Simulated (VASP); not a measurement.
Wanted: the native input for a VASP 6.6.1 run.

```yaml
Task: G0W0 quasiparticle levels
Functional: PBEsol
Potentials_or_basis: VASP PAW PBE potentials, release 64 (Hf_sv_GW, O_GW)
Cutoff: 500 eV
k_mesh: 4 × 4 × 4
Occupations: gaussian, width 0.01 eV
Spin: no spin polarisation
Dipole_correction: no
GW_scheme: G0W0
GW_iterations: 1
Cutoff_of_the_response_function: 80
Frequency_points: 48
Empty_bands: 40
Further_INCAR_settings: ALGO = EVGW0; EDIFF = 1e-08; NBANDS = 52
```

The system is HfO2.

```
CELL_PARAMETERS angstrom
0.00000 2.55750 2.55750
2.55750 0.00000 2.55750
2.55750 2.55750 0.00000
ATOMIC_POSITIONS crystal
Hf 0.00000 0.00000 0.00000
O 0.25000 0.25000 0.25000
O 0.75000 0.75000 0.75000
```

The input as run:

POSCAR

```
HfO2
1.0
    0.0000000000      2.5575000000      2.5575000000
    2.5575000000      0.0000000000      2.5575000000
    2.5575000000      2.5575000000      0.0000000000
Hf O
1 2
Direct
    0.0000000000      0.0000000000      0.0000000000
    0.2500000000      0.2500000000      0.2500000000
    0.7500000000      0.7500000000      0.7500000000
```

INCAR.step1

```
SYSTEM = HfO2
  PREC = Accurate
  ENCUT = 500
  EDIFF = 1E-8
  ISMEAR = 0
  SIGMA = 0.01
  LREAL = .FALSE.
  LASPH = .TRUE.
  NELM = 100
  ALGO = Normal
  LWAVE = .TRUE.
  LCHARG = .FALSE.
  GGA = PS
```

INCAR.step2

```
SYSTEM = HfO2
  PREC = Accurate
  ENCUT = 500
  EDIFF = 1E-8
  ISMEAR = 0
  SIGMA = 0.01
  LREAL = .FALSE.
  LASPH = .TRUE.
  NELM = 1
  ALGO = Exact
  LWAVE = .TRUE.
  LCHARG = .FALSE.
  GGA = PS
  NBANDS = 52
  LOPTICS = .TRUE.
  ISTART = 1
```

INCAR.step3

```
SYSTEM = HfO2
  PREC = Accurate
  ENCUT = 500
  EDIFF = 1E-8
  ISMEAR = 0
  SIGMA = 0.01
  LREAL = .FALSE.
  LASPH = .TRUE.
  ALGO = EVGW0
  LWAVE = .FALSE.
  LCHARG = .FALSE.
  GGA = PS
  NELMGW = 1
  NBANDS = 52
  ENCUTGW = 80.0
  NOMEGA = 48
  PRECFOCK = Fast
  ISTART = 1
  NBANDSGW = 20
```

KPOINTS

```
regular mesh
0
G
  4 4 4
  0 0 0
```

Potentials or basis: VASP PAW PBE potentials, release 64 (Hf_sv_GW, O_GW).

Command:

```console
$ cat potpaw_PBE.64/Hf_sv_GW/POTCAR potpaw_PBE.64/O_GW/POTCAR > POTCAR
$ cp INCAR.step1 INCAR
$ mpirun -np 1 vasp_std > vasp.out
$ cp INCAR.step2 INCAR
$ mpirun -np 1 vasp_std > vasp.out
$ cp INCAR.step3 INCAR
$ mpirun -np 1 vasp_std > vasp.out
```

Results of the run:

| Item | Value |
| --- | --- |
| Band gap on the k mesh, mean-field level | 3.59 eV, direct |
| Quasiparticle gap | 5.07 eV |
| Least direct quasiparticle gap | 5.07 eV |

Caveat: the k points lie up to 0.53 Å⁻¹ apart; screening cutoff and mesh are small and nothing is extrapolated, so the quasiparticle values aren't converged; spin-orbit coupling is left out, which moves the levels of the heavy elements.

It took 2.9 min on 1 thread of Intel Xeon 8259CL, with other jobs on the host, peak memory 0.29 GiB.

Follow-up:

A setting needs another look in the VASP run above. The frequency grid, with NOMEGA = 48 and OMEGAMAX left to VASP, is too coarse. By default VASP stretches the grid to reach the deepest valence level, and Hf_sv_GW holds deep semicore states, so few points are left for the transitions near the gap.

So the calculation was run again with these lines in the INCAR, all else as before:

```
NOMEGA = 96
OMEGAMAX = 30
```

A third run, with NOMEGA = 192, tests whether that is enough.

|  | first run | second run | third run |
| --- | --- | --- | --- |
| quasiparticle gap (eV) | 5.07 | 4.96 | 4.95 |

The coarse grid made the gap 0.11 eV wider than the second run's. Refining further moves it by only 0.01 eV, so about 4.95 eV is the value to keep from these settings. The k mesh, the bands and the response cutoff are unchanged, so this says nothing about their convergence.

All runs used VASP 6.6.1, the later ones in a build with local bug fixes that don't change this comparison. The second took 66 s on one core of an Intel Xeon 6975P-C, on a shared host.
